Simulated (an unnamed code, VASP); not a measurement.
**One calculation of MgO, two programs**

The input INCAR:

```
SYSTEM = MgO
  PREC = Accurate
  ENCUT = 600
  EDIFF = 1E-6
  ISMEAR = 0
  SIGMA = 0.05
  LREAL = .False.
  LASPH = .True.
  NELM = 120
  ALGO = Normal
  ISIF = 2
  LWAVE = .False.
  LCHARG = .True.
  LELF = .True.
  LVHAR = .True.
  NBANDS = 24
  GGA_COMPAT = .False.
```

Contents of KPOINTS:

```
regular mesh
0
Gamma
  12 12 6
  0 0 0
```

POSCAR

```
MgO
1.0
    3.3773564079      0.0000000000      0.0000000000
   -1.6886782040      2.9248764469      0.0000000000
    0.0000000000      0.0000000000      4.4521300693
Mg O
2 2
Direct
    0.6666666667      0.3333333333      0.7500000000
    0.3333333333      0.6666666667      0.2500000000
    0.6666666667      0.3333333333      0.2500000000
    0.3333333333      0.6666666667      0.7500000000
```

Input for the unnamed code:

```yaml
crystal:
  lattice:
    - [3.3773564079, 0.0, 0.0]
    - [-1.688678204, 2.9248764469, 0.0]
    - [0.0, 0.0, 4.4521300693]
  atoms:
    - { symbol: Mg, position: [0.6666666667, 0.3333333333, 0.75] }
    - { symbol: Mg, position: [0.3333333333, 0.6666666667, 0.25] }
    - { symbol: O, position: [0.6666666667, 0.3333333333, 0.25] }
    - { symbol: O, position: [0.3333333333, 0.6666666667, 0.75] }
basis:
  ecutwfc: 420
kpoints:
  mp_grid: { grid: [12, 12, 6] }
hamiltonian:
  xc: lda
scf:
  occupations: { method: gaussian, width: 0.05 }
output:
  forces: true
  stress: true
  eigenvalues: true
```

Alike in both runs: task single point; functional LDA; k mesh 12 × 12 × 6; occupations gaussian, width 0.05 eV; no spin polarisation.

|  | VASP | unnamed code |
| --- | --- | --- |
| version | VASP 6.6.1 | unnamed code |
| potentials or method | VASP PAW LDA potentials, release 64 (Mg_sv, O), cutoff 600 eV | scalar-relativistic, plane waves, PAW |
| valence electrons in the cell | 32 | 32 |

|  | VASP | unnamed code | unnamed code less VASP |
| --- | --- | --- | --- |
| gap on the k mesh at the Fermi level (eV) | 3.25 | 3.24 | -0.010 |
| least direct gap on the mesh (eV) | 3.25 | 3.24 | -0.010 |

LDA's correlation is that of Perdew and Zunger in VASP and of Perdew and Wang (1992) in the unnamed code.

Noted on VASP's run: the cutoff is short for stress, so the pressure is rough.

Follow-up:

A setting needs another look in the VASP run above. ENCUT = 600 eV leaves little margin over the default cutoff (ENMAX) of the Mg_sv potential. An incomplete basis shows most in the stress, where it acts as a false pressure (Pulay stress), and so also in a relaxed cell. The usual choice for stresses is about 1.3 times the largest ENMAX.

The run was repeated with this line in the INCAR, all else as before:

```
ENCUT = 650
```

|  | first run | second run |
| --- | --- | --- |
| pressure (GPa) | -1.99 | -2.31 |
| gap on the k mesh (eV) | 3.25 | 3.25 |

With the change the pressure falls by 0.32 GPa. As far as this setting goes, the second run's values are the better ones. The other settings and the input cell are as before, and weren't tested.

Both runs used VASP 6.6.1, the later one in a build with local bug fixes that don't change this comparison.

Command lines:

- VASP: `mpirun -np 1 vasp_std > vasp.out`
- unnamed code: `dft run input.yaml --threads 1 --pin off --max-ram 2560MiB --backend cpu --events-out ev --progress --plain --runs-dir out`
